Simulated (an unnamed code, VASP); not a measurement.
# BiClO: VASP beside the unnamed code

Aim: how closely do two programs agree when they are given the same cell, functional and k mesh? Valence electrons are named where the data sets of a main pair hold unlike numbers.

Main program and level: unnamed code; plane waves, with VASP 6.6.1 beside it; HSE06.

**1. The structure**

It takes space group P4/nmm (No. 129, tetragonal). Conventional cell: a = 3.886 Å, b = 3.886 Å, c = 7.349 Å, α = 90.00°, β = 90.00°, γ = 90.00°. Nearest to Bi lie 4 O at 2.31 Å and 4 Cl at 3.06 Å. Nearest to Cl lie 4 Bi at 3.06 Å. O has 4 Bi at 2.31 Å nearest. Farther neighbours and most contacts between anions are not listed.

**2. The unnamed code: single point, HSE06**

The unnamed code runs on its default PAW (the set named soft_2) files.

With cell and atoms fixed, the geometry can't cause a difference; cores, projectors, grids and the points listed under the comparison can.

File input.yaml:

```yaml
crystal:
  lattice:
    - [3.88551, 0.0, 0.0]
    - [0.0, 3.88551, 0.0]
    - [0.0, 0.0, 7.3489]
  atoms:
    - { symbol: Bi, position: [0.5, 0.0, 0.32904] }
    - { symbol: Bi, position: [0.0, 0.5, 0.67096] }
    - { symbol: Cl, position: [0.0, 0.5, 0.1472] }
    - { symbol: Cl, position: [0.5, 0.0, 0.8528] }
    - { symbol: O, position: [0.0, 0.0, 0.5] }
    - { symbol: O, position: [0.5, 0.5, 0.5] }
hamiltonian:
  xc: { exchange: pbe, correlation: pbe, exx: { coeff: 0.25, omega: 0.2 } }
  pseudopotentials: { kind: paw }
kpoints:
  mp_grid: { grid: [4, 4, 3] }
scf:
  occupations: { method: gaussian, width: 0.01 }
  n_extra_bands: 5
output:
  forces: true
  stress: true
  eigenvalues: true
  write_density: true
  write_potential: true
  elf: true
  volumetric_format: npy
```

Launch:

```sh
$ dft run input.yaml --threads 4 --pin off --max-ram 9216MiB --backend cpu --events-out ev --progress --plain --runs-dir out
```

Numbers of over 12 decimals in the logs are rounded to 6 here.

The log of the run:

```text
Warning: output.stress: scf.convergence.dr2_threshold = 1e-7 eV (the SCF's general default) is looser than the 6e-10 eV advised for a printed stress (1e-10 eV for each atom of the cell: 6). What an SCF threshold leaves in a stress goes as its square root, and in the free energy as the threshold itself, and one threshold admits the most on a small cell: [figures from the program's tests cut] Set scf.convergence.dr2_threshold to 6e-10 eV or tighter. The threshold is an SCF's pass mark: one that does not reach it within its budget of iterations ends unconverged, or closes short of it on a stop that the run arms, and scf.convergence.dr2_threshold's page says what that costs each kind of run
Warning: output.stress: scf.exx.energy_threshold = 1e-6 eV is looser than the 6e-8 eV advised for a stress under a hybrid functional (1e-8 eV for each atom of the cell: 6). Every SCF of the exchange loop can meet its threshold on dr2 while the loop round them stops early: no threshold on dr2 bounds what that leaves in the stress. Set scf.exx.energy_threshold to 6e-8 eV or tighter. The threshold is the loop's pass mark: a loop that does not reach it within its budget of cycles ends unconverged, and scf.exx.energy_threshold's page has the law
scf.n_extra_bands = 5 over 28 filled bands (N_el = 56.0): the run solves 33 bands
Engine: dft, aarch64-unknown-linux-gnu
Pseudopotentials: kind: paw
Pseudopotential: Bi, paw, valence charge 15, recommended cutoff 420 eV (normal), Bi.paw
Pseudopotential: Cl, paw, valence charge 7, recommended cutoff 420 eV (normal), Cl.paw
Pseudopotential: O, paw, valence charge 6, recommended cutoff 420 eV (normal), O.paw
Functional definition: unnamed
  parameter a_1 = 0.25
  parameter omega_1 = 0.2/angstrom
  exchange = pbe_x + (-a_1)*pbe_x_sr(omega_1) + a_1*exact_x_sr(omega_1)
  correlation = pbe_c
Crystal: 6 atoms, lattice volume = 110.948 Å³
Basis set: ecut = 420 eV, 2177 PW (Γ), exchange–correlation on 54×54×100 points (8 copies of the dense FFT grid, shifted against one another)
Bands: 33, of which v1, the nominal top of the filled ones, is band 28 counted from 1 (27 counted from 0)
Symmetry: 16 space group operations
Space group: P4/nmm (ITA 129), of the structure as read, at distance tolerance 4.8e-5 Å
k-points: 12 of 48
Non-local potential: Bi, projectors of the file, l = 0: 2, l = 1: 2, l = 2: 2, l = 3: 2
Non-local potential: Cl, projectors of the file, l = 0: 2, l = 1: 2, l = 2: 2
Non-local potential: O, projectors of the file, l = 0: 2, l = 1: 2, l = 2: 1
PAW form: soft (Blöchl's): semilocal exchange-correlation on the pseudo side does not see the compensation charge
PAW frozen core: Bi, regenerated for the run's functional, and the local potential with it (the file was generated under x = pbe(κ = 0.804, μ = 0.219515), c = pbe(β = 0.066725))
PAW frozen core: Cl, regenerated for the run's functional, and the local potential with it (the file was generated under x = pbe(κ = 0.804, μ = 0.219515), c = pbe(β = 0.066725))
PAW frozen core: O, regenerated for the run's functional, and the local potential with it (the file was generated under x = pbe(κ = 0.804, μ = 0.219515), c = pbe(β = 0.066725))
PAW one-centre angular grid: Bi, 590 points (default); XC on 64 Gauss nodes
PAW one-centre angular grid: Cl, 110 points (default); XC on 64 Gauss nodes
PAW one-centre angular grid: O, 110 points (default); XC on 96 Gauss nodes
Initial density: superposition of atomic densities (neutral atoms: chi_scale 0, normalization atom), corrected by the library's trained network
Initial wavefunctions: pseudopotential atomic-orbital guess
Functional: x = pbe(κ = 0.804, μ = 0.219515), c = pbe(β = 0.066725), warm-up for x = pbe(κ = 0.804, μ = 0.219515) + 0.25 (exact − pbe) at short range (hse, ω = 0.2 Å⁻¹), c = pbe(β = 0.066725)
SCF iter   1: F=—  HF=-28089.402269 eV  |F-HF|=—  |Δ(HF+E_count)|=         —  Δρ=1.59e-3  dr2=2.56e-3  ethr=1.77e-3  ⟨swp⟩=6.4  Hψ=1663  notcnv=0
preconditioner: auto → none  [insulator: Δε(μ)=2.823 eV  Ē_g=16.558 eV  σ=0.010 eV  W_gap=1.00  n_scr=28 (ndim 8)  ℏωp=26.4 eV  f_vac=0.006  D(μ)=0.00/eV (n_scr^D=0)]
SCF iter   2: F=-28089.405672 eV  HF=-28089.405455 eV  |F-HF|=2.17e-4  |Δ(HF+E_count)|=   3.19e-3  Δρ=7.00e-4  dr2=3.47e-4  ethr=4.56e-6  ⟨swp⟩=7.3  Hψ=1548  notcnv=0  defer=3
SCF 1 stopped early in 2 iterations: F = -28089.405672 eV  dr2 = 3.47e-4
  greatest PAW one-centre occupation: 0.991 electrons in one spin orbital (limit 2), on the Bi atom at site 1 (counted from 0), in its partial waves of l = 2
Initial density: handed on by an earlier stage of this run
Initial wavefunctions: those handed on with the density
Functional: x = pbe(κ = 0.804, μ = 0.219515) + 0.25 (exact − pbe) at short range (hse, ω = 0.2 Å⁻¹), c = pbe(β = 0.066725)
Exchange kernel: α = 0.2500, screened, ω = 0.2000 Å⁻¹, Wigner–Seitz truncation, v(0) = 1116.4354 eV·Å³, q-mesh 4×4×3, nearest image of the exchange supercell L = 15.54 Å, pair-density grid 20×20×36, without the augmentation charges, whose exchange is taken in its separable form by FFT convolution over the k-point mesh (sized by the pseudopotential files, 25×25×50 at the most), smooth part of the exact exchange by density-matrix convolution
Frozen-core exchange: fock
SCF iter   1: F=—  HF=-28097.432518 eV  |F-HF|=—  |Δ(HF+E_count)|=         —  Δρ=7.49e-3  dr2=6.52e-2  ethr=6.20e-6  ⟨swp⟩=6.2  Hψ=1823  notcnv=0
preconditioner: auto → none  [insulator: Δε(μ)=3.851 eV  Ē_g=18.702 eV  σ=0.010 eV  W_gap=1.00  n_scr=28 (ndim 8)  ℏωp=26.4 eV  f_vac=0.007  D(μ)=0.00/eV (n_scr^D=0)]
SCF iter   2: F=—  HF=-28097.417831 eV  |F-HF|=—  |Δ(HF+E_count)|=   1.47e-2  Δρ=5.68e-3  dr2=2.92e-2  ethr=6.20e-6  ⟨swp⟩=5.0  Hψ=1412  notcnv=0
SCF iter   3: F=—  HF=-28097.414259 eV  |F-HF|=—  |Δ(HF+E_count)|=   3.57e-3  Δρ=2.45e-3  dr2=1.48e-2  ethr=6.20e-6  ⟨swp⟩=5.0  Hψ=1385  notcnv=0
SCF iter   4: F=—  HF=-28097.432455 eV  |F-HF|=—  |Δ(HF+E_count)|=   1.82e-2  Δρ=1.69e-3  dr2=3.87e-3  ethr=6.20e-6  ⟨swp⟩=4.7  Hψ=1297  notcnv=0
iter 5 solved again at ethr=2.13e-7 eV; its pass at ethr=6.20e-6 eV (dr2=1.19e-4 eV) is discarded
SCF iter   5: F=—  HF=-28097.431450 eV  |F-HF|=—  |Δ(HF+E_count)|=   1.01e-3  Δρ=3.38e-4  dr2=2.05e-4  ethr=2.13e-7  ⟨swp⟩=3.5  Hψ=1735  notcnv=0
SCF iter   6: F=—  HF=-28097.432122 eV  |F-HF|=—  |Δ(HF+E_count)|=   6.73e-4  Δρ=3.92e-4  dr2=2.86e-4  ethr=2.01e-7  ⟨swp⟩=4.6  Hψ=1198  notcnv=0
SCF iter   7: F=-28097.432061 eV  HF=-28097.432063 eV  |F-HF|=1.55e-6  |Δ(HF+E_count)|=   5.95e-5  Δρ=4.79e-5  dr2=5.37e-6  ethr=2.01e-7  ⟨swp⟩=3.9  Hψ=906  notcnv=0
SCF 2 stopped early in 7 iterations: F = -28097.432061 eV  dr2 = 5.37e-6
  Residual-converged pass: ⟨swp⟩=5.0  Hψ=1464  notcnv=0  max |occ|·‖R‖ = 6.3e-6 eV (tolerance 6.7e-6 eV)  dr2=5.49e-6  dr2_onsite=1.36e-7  max |Δocc| = 0.0e0
hybrid outer 1: dexx = +2.245e-2 eV, tail = 7.53e-5 eV
Exchange kernel: α = 0.2500, screened, ω = 0.2000 Å⁻¹, Wigner–Seitz truncation, v(0) = 1116.4354 eV·Å³, q-mesh 4×4×3, nearest image of the exchange supercell L = 15.54 Å, pair-density grid 20×20×36, without the augmentation charges, whose exchange is taken in its separable form by FFT convolution over the k-point mesh (sized by the pseudopotential files, 25×25×50 at the most), smooth part of the exact exchange by density-matrix convolution
Frozen-core exchange: fock
SCF iter   1: F=—  HF=-28097.431311 eV  |F-HF|=—  |Δ(HF+E_count)|=         —  Δρ=1.26e-4  dr2=1.98e-5  ethr=6.72e-7  ⟨swp⟩=3.6  Hψ=857  notcnv=0
preconditioner: auto → none  [insulator: Δε(μ)=3.843 eV  Ē_g=18.714 eV  σ=0.010 eV  W_gap=1.00  n_scr=28 (ndim 8)  ℏωp=26.4 eV  f_vac=0.010  D(μ)=0.00/eV (n_scr^D=0)]
SCF iter   2: F=—  HF=-28097.431308 eV  |F-HF|=—  |Δ(HF+E_count)|=   3.33e-6  Δρ=1.88e-5  dr2=5.35e-7  ethr=3.37e-8  ⟨swp⟩=3.2  Hψ=895  notcnv=0
SCF iter   3: F=—  HF=-28097.431309 eV  |F-HF|=—  |Δ(HF+E_count)|=   1.52e-6  Δρ=1.44e-5  dr2=2.65e-7  ethr=5.83e-10  ⟨swp⟩=4.7  Hψ=1323  notcnv=0
SCF iter   4: F=—  HF=-28097.431309 eV  |F-HF|=—  |Δ(HF+E_count)|=   4.38e-8  Δρ=2.88e-6  dr2=1.16e-8  ethr=4.48e-10  ⟨swp⟩=3.5  Hψ=832  notcnv=0
SCF iter   5: F=—  HF=-28097.431309 eV  |F-HF|=—  |Δ(HF+E_count)|=   2.68e-8  Δρ=1.75e-6  dr2=4.09e-9  ethr=1.66e-11  ⟨swp⟩=4.6  Hψ=1231  notcnv=0  defer=2
SCF iter   6: F=-28097.431309 eV  HF=-28097.431309 eV  |F-HF|=8.73e-11  |Δ(HF+E_count)|=  8.91e-10  Δρ=3.29e-7  dr2=2.49e-10  ethr=7.10e-12  ⟨swp⟩=3.1  Hψ=756  notcnv=0
SCF 3 converged in 6 iterations: F = -28097.431309 eV  dr2 = 2.49e-10
  Residual-converged pass: ⟨swp⟩=4.0  Hψ=1102  notcnv=0  max |occ|·‖R‖ = 7.4e-7 eV (tolerance 7.7e-7 eV)  dr2=2.05e-10  dr2_onsite=6.09e-12  max |Δocc| = 0.0e0
hybrid outer 2: dexx = +1.453e-6 eV, tail = 1.78e-8 eV, Δε = 3.41e-3 eV (about 6.74e-5 eV left of the loop's levels), ΔF = 1.64e-3 eV/Å (tail 4.41e-4)
hybrid SCF converged: 2 outer / 13 inner (+2 warm-up), last move |dexx| = 1.45e-6 eV, tail = 1.78e-8 eV
Stability not checked: this state was not tested for a lower state beside it, because the functional holds exact exchange (a hybrid, or Hartree-Fock), whose exchange loop this test does not read (fock_operator; see scf.lower_state_search)
Free energy (F): -28097.431309 eV
Frozen-core exchange: fock
Harris-Foulkes:  -28097.431309 eV  (|F-HF|=8.73e-11)
Internal energy: -28097.431309 eV  (E = F + TS)
E sigma→0 (E₀):  -28097.431309 eV
Fermi energy:    9.030423 eV
--- Per-component energies (eV) ---
  E_band       = -293.676246
  E_kinetic    = 1274.868723
  E_local      = -4725.175228  (includes V_loc(G=0)·N_el)
  E_nonlocal   = 1283.337472
  E_hartree    = 1668.771357
  E_xc         = -534.898387
  E_vxc        = -576.653739  (∫ρ·V_xc dr)
  E_exx        = -140.088770  (= α·E_x^exact, valence–valence)
  E_paw        = -22963.386467  (= ΣΔE_a)
  E_vpaw       = -607.422272  (= ΣTr[D̂ρ^β])
  E_aug_tail   = 0.004244  (compensation charges beyond the density's cutoff)
  E_ewald      = -3960.893269
  E_core_change = 0.029019  (= ΣΔE_core)
  E_smearing   = -0.000000  (= −TS)
  E_closure    = -0.000003  (closes the sum)
  Σ components = -28097.431309   (vs F -28097.431309, Δ=0.00e0)
--- Forces (eV/Å), atoms counted from 1 ---
  atom   1  Bi     0.00000000     0.00000000     0.24976577
  atom   2  Bi     0.00000000     0.00000000    -0.24976577
  atom   3  Cl     0.00000000     0.00000000     0.08630410
  atom   4  Cl     0.00000000     0.00000000    -0.08630410
  atom   5  O      0.00000000     0.00000000     0.00000000
  atom   6  O      0.00000000     0.00000000     0.00000000
  max |Σ_I F_I| component: 0.00e0 eV/Å
--- Stress (GPa, compression-positive) ---
        0.285319       0.000000       0.000000
        0.000000       0.285319       0.000000
        0.000000       0.000000       0.632362
  P = ⅓ Tr σ = 0.4010 GPa (4.010 kbar)
--- Band table (eV; the first three rows and the last of 12) ---
  k-point 0: bands = [... 24 lower, 5.8821, 5.8821, 6.0037, 6.3696, 11.3657, 12.0700, 13.7231, 13.7231, ... 1 higher]
  k-point 1: bands = [... 24 lower, 6.1229, 6.1229, 6.4329, 6.6585, 10.9522, 11.4921, 13.7418, 13.7418, ... 1 higher]
  k-point 2: bands = [... 24 lower, 5.9265, 6.4273, 6.7933, 6.7938, 12.6747, 13.0656, 13.1849, 13.3971, ... 1 higher]
  k-point 11: bands = [... 24 lower, 5.7463, 5.7463, 6.2055, 6.2055, 12.6929, 12.6929, 14.5293, 14.5293, ... 1 higher]
```

Wall time 16 s (4 threads of Arm Neoverse V2, shared host); peak memory 1.6 GiB.

The run ends at a pressure of 0.40 GPa, with forces up to 0.25 eV/Å.

(Continued in part 2 of 2.)

[Lines on the potential files, build, host, timing and source positions are cut from VASP's logs without a mark.]

[Logs are printed without paths, hosts, clocks, repeated set-up lines and the standing remarks that a program may print on its own settings, such as how far it seeks lower states.]

[Hosts, paths, dates, database ids (printed as entryN), source tags and the programs' standing remarks are cut or masked in the printed files.]

[VASP runs that did not converge can be left out without a line of their own.]
